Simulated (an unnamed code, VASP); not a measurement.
# MoS2: VASP beside the unnamed code

Wanted: the spread between two codes on one cell, functional and k mesh. The cell is taken from a series of VASP runs on this material, whose earlier steps may have relaxed, scaled or displaced it; both programs get it as it stands. Valence electrons are named where the data sets of a main pair hold unlike numbers.

Program: the unnamed code. Level of theory: plane waves, with VASP 6.6.1 beside it; PBEsol and PBEsol, spin-orbit coupling. Results are calculated unless marked as measured.

## 1. The structure

Symmetry: R3m, No. 160, trigonal system. Conventional cell: a = 3.160 Å, b = 3.160 Å, c = 18.450 Å, α = 90.00°, β = 90.00°, γ = 120.00°. Nearest to Mo lie 6 S at 2.39 to 2.40 Å. S has 3 Mo at 2.39 Å nearest. S has 3 Mo at 2.40 Å nearest. Farther neighbours and most contacts between anions are not listed.

## 2. VASP: single point, PBEsol

With cell and atoms fixed, the geometry can't cause a difference; cores, projectors, grids and the points listed under the comparison can.

Lines of VASP's logs that name or quote its potential files are left out.

File INCAR:

```
SYSTEM = MoS2
PREC = Accurate
ENCUT = 400
EDIFF = 1E-08
NELM = 100
ISMEAR = 0
SIGMA = 0.02
LREAL = .FALSE.
ALGO = Normal
GGA = PS
NBANDS = 19
LASPH = .TRUE.
LORBIT = 11
LWAVE = .FALSE.
LCHARG = .FALSE.
KPAR = 4
```

File POSCAR:

```
MoS2
1.0
    1.5799999400      0.9122133910      6.1500000000
   -1.5799999400      0.9122133910      6.1500000000
    0.0000000000     -1.8244267820      6.1500000000
Mo S
1 2
Direct
    0.0000969778      0.0000969778      0.0000969778
    0.2493547625      0.2493547625      0.2493547625
    0.4175482597      0.4175482597      0.4175482597
```

File KPOINTS:

```
Automatic mesh
0
Gamma
10 10 10
0 0 0
```

File KPOINTS_OPT:

```
points round the band edges
26
Reciprocal
  0.5000000000   0.5000000000   0.5000000000 1
  0.1777393000   0.0000000000  -0.1777393000 1
  0.4979882816   0.5020117184   0.5000000000 1
  0.5020117184   0.4979882816   0.5000000000 1
  0.4988385338   0.4988385338   0.5023229323 1
  0.5011614662   0.5011614662   0.4976770677 1
  0.4921695768   0.4921695768   0.4921695768 1
  0.5078304232   0.5078304232   0.5078304232 1
  0.4924560560   0.5075439440   0.5000000000 1
  0.5075439440   0.4924560560   0.5000000000 1
  0.4956445019   0.4956445019   0.5087109962 1
  0.5043554981   0.5043554981   0.4912890038 1
  0.4706359130   0.4706359130   0.4706359130 1
  0.5293640870   0.5293640870   0.5293640870 1
  0.1757275816   0.0020117184  -0.1777393000 1
  0.1797510184  -0.0020117184  -0.1777393000 1
  0.1765778338  -0.0011614662  -0.1754163677 1
  0.1789007662   0.0011614662  -0.1800622323 1
  0.1699088768  -0.0078304232  -0.1855697232 1
  0.1855697232   0.0078304232  -0.1699088768 1
  0.1701953560   0.0075439440  -0.1777393000 1
  0.1852832440  -0.0075439440  -0.1777393000 1
  0.1733838019  -0.0043554981  -0.1690283038 1
  0.1820947981   0.0043554981  -0.1864502962 1
  0.1483752130  -0.0293640870  -0.2071033870 1
  0.2071033870   0.0293640870  -0.1483752130 1
```

The projector-augmented-wave data sets are Mo_sv and S (PBE family, release 64).

Started as:

```
$ mpirun -np 4 vasp_std
```

Numbers of over 12 decimals in the logs are rounded to 6 here.

The program printed:

```text
[banner, memory and clock lines left out]
running    4 mpi-ranks, on    1 nodes
 distrk:  each k-point on    1 cores,    4 groups
 distr:  one band on    1 cores,    1 groups

 POSCAR found type information on POSCAR MoS
 POSCAR found :  2 types and       3 ions
|                                                                             |
|               ----> ADVICE to this user running VASP <----                  |
|                                                                             |
|     You enforced a specific xc type in the INCAR file but a different       |
|     [... a line on the potential file left out ...]
|     I HOPE YOU KNOW WHAT YOU ARE DOING!                                     |
|                                                                             |

 LDA part: xc-table for (Slater+PW92), standard interpolation
 POSCAR, INCAR and KPOINTS ok, starting setup
 FFT: planning ... GRIDC
 FFT: planning ... GRID_SOFT
 FFT: planning ... GRID
 WAVECAR not read
 entering main loop
       N       E                     dE             d eps       ncg     rms          rms(c)
DAV:   1     0.150300616622E+03    0.15030E+03   -0.11866E+04  4536   0.107E+03
DAV:   2    -0.191802650292E+02   -0.16948E+03   -0.16524E+03  5569   0.292E+02
DAV:   3    -0.248448250153E+02   -0.56646E+01   -0.56228E+01  5360   0.507E+01
DAV:   4    -0.249052907635E+02   -0.60466E-01   -0.60437E-01  5560   0.558E+00
DAV:   5    -0.249060984377E+02   -0.80767E-03   -0.80762E-03  5371   0.606E-01    0.256E+01
DAV:   6    -0.238117237633E+02    0.10944E+01   -0.10207E+01  4696   0.202E+01    0.885E+00
DAV:   7    -0.235573662172E+02    0.25436E+00   -0.37764E+00  4552   0.115E+01    0.591E+00
DAV:   8    -0.234458469868E+02    0.11152E+00   -0.54574E-01  4947   0.470E+00    0.178E+00
DAV:   9    -0.234461586024E+02   -0.31162E-03   -0.24599E-02  5502   0.957E-01    0.635E-01
DAV:  10    -0.234448329167E+02    0.13257E-02   -0.10406E-02  4994   0.713E-01    0.142E-01
DAV:  11    -0.234448112294E+02    0.21687E-04   -0.52961E-04  5005   0.167E-01    0.407E-02
DAV:  12    -0.234447919907E+02    0.19239E-04   -0.81506E-05  5022   0.595E-02    0.241E-02
DAV:  13    -0.234448019014E+02   -0.99107E-05   -0.18034E-05  4872   0.245E-02    0.821E-03
DAV:  14    -0.234448019553E+02   -0.53954E-07   -0.12204E-06  5774   0.668E-03    0.338E-03
DAV:  15    -0.234448019840E+02   -0.28711E-07   -0.59417E-07  4963   0.430E-03    0.211E-03
DAV:  16    -0.234448019648E+02    0.19261E-07   -0.14212E-07  5363   0.256E-03    0.127E-03
DAV:  17    -0.234448019737E+02   -0.89644E-08   -0.78372E-09  3113   0.715E-04
   1 F= -.23444802E+02 E0= -.23444802E+02  d E =-.388719E-78
 Start KPOINTS_OPT (optional k-point list driver)
k-point batch [1-26\26]
       N       E                     dE             ncg
DAV:   1     0.182875316429E+04   -0.12075E+05     1044
DAV:   2    -0.251731907169E+04   -0.43461E+04     1305
DAV:   3    -0.265178867201E+04   -0.13447E+03     1163
DAV:   4    -0.265353770376E+04   -0.17490E+01     1237
DAV:   5    -0.265356593183E+04   -0.28228E-01     1174
DAV:   6    -0.265356660617E+04   -0.67434E-03     1293
DAV:   7    -0.265356662094E+04   -0.14770E-04     1179
DAV:   8    -0.265356662144E+04   -0.50090E-06     1269
DAV:   9    -0.265356662147E+04   -0.20628E-07      817
DAV:  10    -0.265356662146E+04    0.64438E-09      725
```

Hardware: 4 MPI ranks of Intel Xeon 6975P-C (Granite Rapids), shared host.

Parts of OUTCAR (step 2):

```text
ion  position               nearest neighbor table
   1  0.000  0.000  0.000-   2 2.39   2 2.39   2 2.39   3 2.40   3 2.40   3 2.40
   2  0.249  0.249  0.249-   1 2.39   1 2.39   1 2.39
   3  0.418  0.418  0.418-   1 2.40   1 2.40   1 2.40

  LATTYP: Found a trigonal (rhomboedric) cell.
 ALAT       =     6.4149070984
 COS(alpha) =     0.8786713419

 Subroutine GETGRP returns: Found  6 space group operations
 (whereof  6 operations were pure point group operations)

The static configuration has the point symmetry C_3v.

 Found    116 irreducible k-points:

   k-points           NKPTS =    116   k-points in BZ     NKDIM =    116   number of bands    NBANDS=     19

   dimension x,y,z NGX =    42 NGY =   42 NGZ =   42
   dimension x,y,z NGXF=    84 NGYF=   84 NGZF=   84

   ENCUT  =  400.0 eV  29.40 Ry    5.42 a.u.  10.46 10.46 10.46*2*pi/ulx,y,z

   NELECT =      26.0000    total number of electrons

 k-points in reciprocal lattice and weights: Automatic mesh
   0.00000000  0.00000000  0.00000000       0.001
   0.10000000  0.00000000  0.00000000       0.006
   0.20000000  0.00000000  0.00000000       0.006
   0.30000000  0.00000000  0.00000000       0.006
   0.40000000 -0.00000000  0.00000000       0.006
   0.50000000 -0.00000000  0.00000000       0.003
   0.10000000  0.10000000  0.00000000       0.006
   0.20000000  0.10000000  0.00000000       0.012
   0.30000000  0.10000000 -0.00000000       0.012
[...]
-0.40000000  0.50000000  0.40000000       0.006
   0.50000000  0.50000000  0.50000000       0.001

 average (electrostatic) potential at core
       1 -74.4433       2 -84.4374       3 -84.4419

 E-fermi :   7.8144

 k-point     1 :       0.0000    0.0000    0.0000
  band No.  band energies     occupation
    ...
      9       4.1636      2.00000
     10       5.2889      2.00000
     11       5.2889      2.00000
     12       6.3149      2.00000
     13       6.3409      2.00000
     14       9.6014      0.00000
     15       9.6014      0.00000
     16      10.0127      0.00000
     17      10.0127      0.00000
     18      13.0009      0.00000
    ...

 k-point     2 :       0.1000    0.0000    0.0000
  band No.  band energies     occupation
    ...
      9       4.3258      2.00000
     10       4.7558      2.00000
     11       5.0484      2.00000
     12       6.2759      2.00000
     13       6.5553      2.00000
     14       9.4912      0.00000
     15       9.5485      0.00000
     16       9.8143      0.00000
     17       9.8918      0.00000
     18      13.7008      0.00000
    ...

 k-point     3 :       0.2000    0.0000    0.0000
  band No.  band energies     occupation
    ...
      9       3.8550      2.00000
     10       4.5298      2.00000
     11       4.7662      2.00000
     12       6.1080      2.00000
     13       6.2837      2.00000
     14       8.8444      0.00000
     15       9.5034      0.00000
     16       9.8418      0.00000
     17      10.3686      0.00000
     18      14.8050      0.00000
    ...

  Total       -0.5287993     -0.5287993      0.0326585      0.0000000     -0.0000000      0.0000000
  in kB      -15.9302140    -15.9302140      0.9838467      0.0000000     -0.0000000      0.0000000
  external PRESSURE =     -10.2921938 kB  Pullay stress =       0.0000000 kB

  energy-cutoff  :      400.00
  volume of cell :       53.18
      direct lattice vectors                 reciprocal lattice vectors
     1.579999940  0.912213391  6.150000000     0.316455708  0.182705788  0.054200542
    -1.579999940  0.912213391  6.150000000    -0.316455708  0.182705788  0.054200542
     0.000000000 -1.824426782  6.150000000     0.000000000 -0.365411577  0.054200542

 POSITION                                       TOTAL-FORCE (eV/Angst)
 -----------------------------------------------------------------------------------
      0.00000      0.00000      0.00179         0.000000      0.000000      0.000340
      0.00000      0.00000      4.60060         0.000000      0.000000     -0.000278
      0.00000      0.00000      7.70377         0.000000      0.000000     -0.000063
 -----------------------------------------------------------------------------------
    total drift:                               -0.000000      0.000000      0.000084

  FREE ENERGIE OF THE ION-ELECTRON SYSTEM (eV)
  ---------------------------------------------------
  free  energy   TOTEN  =       -23.4448019737 eV

  energy  without entropy=      -23.4448019737  energy(sigma->0) =      -23.44480197

 total charge
# of ion       s       p       d       tot
------------------------------------------
    1        2.298   6.228   3.982  12.508
    2        1.358   2.322   0.000   3.681
    3        1.359   2.322   0.000   3.680
--------------------------------------------------
tot          5.015  10.872   3.982  19.869

[... 3 further parts left out ...]
```

This run has no spin polarisation, so a moment on Mo, if there is one, isn't seen. The gap is read at the computed k points alone, so it is an upper bound if they miss the band edges. The PAW data sets were made with PBE, which is usual practice but a small mismatch for other functionals.

## 3. The unnamed code: single point, PBEsol

The unnamed code runs on its default PAW (the set named soft_2) files.

The same cell, functional, mesh and smearing now go to the unnamed code, which takes its cutoff from its data sets.

File input.yaml:

```yaml
crystal:
  lattice:
    - [1.57999994, 0.912213391, 6.15]
    - [-1.57999994, 0.912213391, 6.15]
    - [0.0, -1.824426782, 6.15]
  atoms:
    - { symbol: Mo, position: [9.69778e-05, 9.69778e-05, 9.69778e-05] }
    - { symbol: S, position: [0.2493547625, 0.2493547625, 0.2493547625] }
    - { symbol: S, position: [0.4175482597, 0.4175482597, 0.4175482597] }
hamiltonian:
  xc: pbesol
  pseudopotentials: { kind: paw }
kpoints:
  mp_grid: { grid: [10, 10, 10] }
scf:
  occupations: { method: gaussian, width: 0.02 }
  n_extra_bands: 4
output:
  forces: true
  stress: true
  eigenvalues: true
```

Started as:

```
$ dft run input.yaml --threads 2 --pin off --max-ram 4608MiB --backend cpu --events-out ev --progress --plain --runs-dir out
```

The program printed:

```text
basis.fft_grid_basis auto: the FFT boxes are laid along the combinations [[1, 0, -1], [0, 1, -1], [0, 0, 1]] of the cell's own vectors, 3.160, 3.160 and 6.415 Å long. The dense box has 24×24×45 points. Along the cell's own vectors, as sized, it would have 45×45×45, 3.52 times as many. Of the 6 symmetry operations that the crystal satisfies within crystal.symmetry.tolerance (time reversal apart; of a slab, those that  [...]
scf.n_extra_bands = 4 over 13 filled bands (N_el = 26.0): the run solves 17 bands
Engine: dft, aarch64-unknown-linux-gnu
Pseudopotentials: kind: paw
Pseudopotential: Mo, paw, valence charge 14, recommended cutoff 420 eV (normal), Mo.paw
Pseudopotential: S, paw, valence charge 6, recommended cutoff 420 eV (normal), S.paw
Functional definition: PBEsol
  exchange = pbesol_x
  correlation = pbesol_c
Crystal: 3 atoms, lattice volume = 53.184 Å³
Basis set: ecut = 420 eV, 1011 PW (Γ), FFT grids on a1−a3, a2−a3, a3, exchange–correlation on 48×48×90 points (8 copies of the dense FFT grid, shifted against one another)
Bands: 17, of which v1, the nominal top of the filled ones, is band 13 counted from 1 (12 counted from 0)
Symmetry: 6 space group operations
Space group: R3m (ITA 160), of the structure as read, at distance tolerance 3.8e-5 Å
k-points: 116 of 1000 (time reversal used)
Non-local potential: Mo, projectors of the file, l = 0: 3, l = 1: 2, l = 2: 2, l = 3: 1
Non-local potential: S, projectors of the file, l = 0: 2, l = 1: 2, l = 2: 2
PAW form: soft (Blöchl's): semilocal exchange-correlation on the pseudo side does not see the compensation charge
PAW frozen core: Mo, regenerated for the run's functional, and the local potential with it (the file was generated under x = pbe(κ = 0.804, μ = 0.219515), c = pbe(β = 0.066725))
PAW frozen core: S, regenerated for the run's functional, and the local potential with it (the file was generated under x = pbe(κ = 0.804, μ = 0.219515), c = pbe(β = 0.066725))
PAW one-centre angular grid: Mo, 590 points (default); XC on 64 Gauss nodes
PAW one-centre angular grid: S, 110 points (default); XC on 64 Gauss nodes
Initial density: superposition of atomic densities (neutral atoms: chi_scale 0, normalization atom), corrected by the library's trained network
Initial wavefunctions: pseudopotential atomic-orbital guess
Functional: x = pbesol(κ = 0.804, μ = 0.123457), c = pbesol(β = 0.046)
SCF iter   1: F=—  HF=-6670.161908 eV  |F-HF|=—  |Δ(HF+E_count)|=         —  Δρ=6.63e-3  dr2=1.57e-2  ethr=1.77e-3  ⟨swp⟩=6.0  Hψ=11167  notcnv=0
preconditioner: auto → none  [insulator: Δε(μ)=0.896 eV  Ē_g=8.185 eV  σ=0.020 eV  W_gap=1.00  n_scr=16 (ndim 8)  ℏωp=21.6 eV  f_vac=0.015  D(μ)=0.00/eV (n_scr^D=0)  ε∞_Penn≈8.0]
SCF iter   2: F=—  HF=-6670.167094 eV  |F-HF|=—  |Δ(HF+E_count)|=   5.19e-3  Δρ=5.17e-3  dr2=3.07e-2  ethr=6.04e-5  ⟨swp⟩=3.0  Hψ=4391  notcnv=0
SCF iter   3: F=—  HF=-6670.165306 eV  |F-HF|=—  |Δ(HF+E_count)|=   1.79e-3  Δρ=3.53e-3  dr2=1.36e-2  ethr=6.04e-5  ⟨swp⟩=2.9  Hψ=3436  notcnv=0
SCF iter   4: F=—  HF=-6670.164373 eV  |F-HF|=—  |Δ(HF+E_count)|=   9.33e-4  Δρ=1.64e-3  dr2=2.16e-3  ethr=5.25e-5  ⟨swp⟩=1.9  Hψ=2179  notcnv=0
SCF iter   5: F=—  HF=-6670.164333 eV  |F-HF|=—  |Δ(HF+E_count)|=   4.00e-5  Δρ=4.40e-4  dr2=1.75e-4  ethr=8.31e-6  ⟨swp⟩=1.2  Hψ=1998  notcnv=0
SCF iter   6: F=—  HF=-6670.164335 eV  |F-HF|=—  |Δ(HF+E_count)|=   1.71e-6  Δρ=9.99e-5  dr2=6.53e-6  ethr=6.74e-7  ⟨swp⟩=2.0  Hψ=2581  notcnv=0
SCF iter   7: F=—  HF=-6670.164325 eV  |F-HF|=—  |Δ(HF+E_count)|=   9.71e-6  Δρ=3.01e-5  dr2=2.30e-7  ethr=2.51e-8  ⟨swp⟩=2.0  Hψ=2854  notcnv=0
SCF iter   8: F=-6670.164325 eV  HF=-6670.164325 eV  |F-HF|=1.93e-9  |Δ(HF+E_count)|=   1.94e-7  Δρ=4.22e-6  dr2=1.38e-8  ethr=3.85e-10  ⟨swp⟩=6.0  Hψ=9286  notcnv=0
SCF 1 converged in 8 iterations: F = -6670.164325 eV  dr2 = 1.38e-8
  greatest PAW one-centre occupation: 0.999 electrons in one spin orbital (limit 2), on the Mo atom at site 0 (counted from 0), in its partial waves of l = 0
SCF converged after 8 iterations
Free energy (F): -6670.164325 eV
Harris-Foulkes:  -6670.164325 eV  (|F-HF|=1.93e-9)
Internal energy: -6670.164325 eV  (E = F + TS)
E sigma→0 (E₀):  -6670.164325 eV
Fermi energy:    11.433872 eV
--- Per-component energies (eV) ---
  E_band       = -155.652093
  E_kinetic    = 656.213475
  E_local      = -1974.017433  (includes V_loc(G=0)·N_el)
  E_nonlocal   = 201.431914
  E_hartree    = 760.006375
  E_xc         = -375.673971
  E_vxc        = -404.578146  (∫ρ·V_xc dr)
  E_paw        = -4311.890914  (= ΣΔE_a)
  E_vpaw       = -154.710378  (= ΣTr[D̂ρ^β])
  E_aug_tail   = 0.000033  (compensation charges beyond the density's cutoff)
  E_ewald      = -1626.567002
  E_core_change = 0.333198  (= ΣΔE_core)
  E_smearing   = -0.000000  (= −TS)
  E_closure    = -0.000000  (closes the sum)
  Σ components = -6670.164325   (vs F -6670.164325, Δ=0.00e0)
--- Forces (eV/Å), atoms counted from 1 ---
  atom   1  Mo     0.00000000     0.00000000     0.00003750
  atom   2  S     -0.00000000     0.00000000     0.00242732
  atom   3  S      0.00000000    -0.00000000    -0.00250022
  max |Σ_I F_I| component: 3.54e-5 eV/Å
--- Stress (GPa, compression-positive) ---
       -1.339026       0.000000      -0.000000
        0.000000      -1.339026      -0.000000
        0.000000      -0.000000       0.365952
  P = ⅓ Tr σ = -0.7707 GPa (-7.707 kbar)
--- Band table (eV; the first three rows and the last of 116) ---
  k-point 0: bands = [... 9 lower, 8.7062, 8.7062, 9.7401, 9.7666, 13.0166, 13.0166, 13.4297, 13.4297]
  k-point 1: bands = [... 9 lower, 8.1758, 8.4661, 9.6987, 9.9854, 12.9047, 12.9614, 13.2302, 13.3075]
  k-point 2: bands = [... 9 lower, 7.9482, 8.1826, 9.5350, 9.7147, 12.2596, 12.9197, 13.2440, 13.7827]
  k-point 115: bands = [... 9 lower, 7.5647, 8.7352, 8.7352, 10.9845, 13.1143, 13.1143, 13.2926, 13.2926]
```

Elapsed: 9.8 s, on 2 threads of Arm Neoverse N1, shared host; peak memory 0.38 GiB; 19 s of CPU time.

The run ends at a pressure of -0.77 GPa, with forces up to 0.0025 eV/Å.

## 4. Differences

Known differences besides the potentials themselves: the cutoff is 420 eV in the unnamed code and 400 eV in VASP; the unnamed code makes its cores anew for this functional, VASP keeps those of its PBE data sets. Total energies have different zeros and are not compared.

Compared:

| quantity | unnamed code | VASP | difference |
| --- | --- | --- | --- |
| pressure (GPa) | -0.77 | -1.03 | +0.26 |
| gap as sampled (VASP's with further points off the mesh) (eV) | 0.900 | 0.883 | +0.016 |

The largest component of a force difference here is 3 meV/Å.

## A fault in the set-up: two gaps read on unlike k points

Besides its 10×10×10 mesh, VASP's effective-mass run in step 2 was given 26 more k points in KPOINTS_OPT, and its gap of 0.883 eV was read over all of them. It found its conduction bottom at (0.179, 0.001, -0.18), off the mesh. The unnamed code's gap is read on the mesh alone, so a comparison of the two mixes the programs' difference with one of sampling.

Below, "first run" is VASP's effective-mass run in step 2. The rerun leaves KPOINTS_OPT out, so that both programs see the same points.

Started by `mpirun -np 4 vasp_std`, the last run ends with:

```text
DAV:  15    -0.234448019838E+02   -0.28568E-07   -0.59417E-07  4963   0.430E-03    0.211E-03
DAV:  16    -0.234448019645E+02    0.19239E-07   -0.14212E-07  5363   0.256E-03    0.127E-03
DAV:  17    -0.234448019735E+02   -0.89403E-08   -0.78400E-09  3113   0.715E-04
   1 F= -.23444802E+02 E0= -.23444802E+02  d E =-.388719E-78
```

The runs side by side:

| run | k mesh | extra k points | gap (eV) |
| --- | --- | --- | --- |
| first run | 10×10×10 | 26 | 0.883 |
| the same again | 10×10×10 | 26 | 0.883 |
| rerun | 10×10×10 | 0 | 0.916 |

The first run was on 4 MPI ranks of Intel Xeon 6975P-C (Granite Rapids), shared host. The later ones used another build of VASP 6.6.1, on AMD EPYC (Zen 3) in virtual machines on shared hosts.

On the mesh alone VASP's gap is 0.916 eV. The first run's 0.883 eV is the better estimate of the gap itself, since it saw more of the zone, but only the rerun's can be set beside the unnamed code's (differences are the unnamed code less VASP):

| gap (eV) | unnamed code | VASP, first | VASP, rerun | difference, first | difference, rerun |
| --- | --- | --- | --- | --- | --- |
| PBEsol effective-mass run (step 2), the unnamed code on PAW | 0.900 | 0.883 | 0.916 | +0.016 | -0.017 |

For this pair, the last column replaces the difference in the gap given above, and any verdict drawn from it.

(Continued in part 2 of 2.)

[Lines on the potential files, build, host, timing and source positions are cut from VASP's logs without a mark.]

[Logs are printed without paths, hosts, clocks, repeated set-up lines and the standing remarks that a program may print on its own settings, such as how far it seeks lower states.]

[Hosts, paths, dates, database ids (printed as entryN), source tags and the programs' standing remarks are cut or masked in the printed files.]

[VASP runs that did not converge can be left out without a line of their own.]
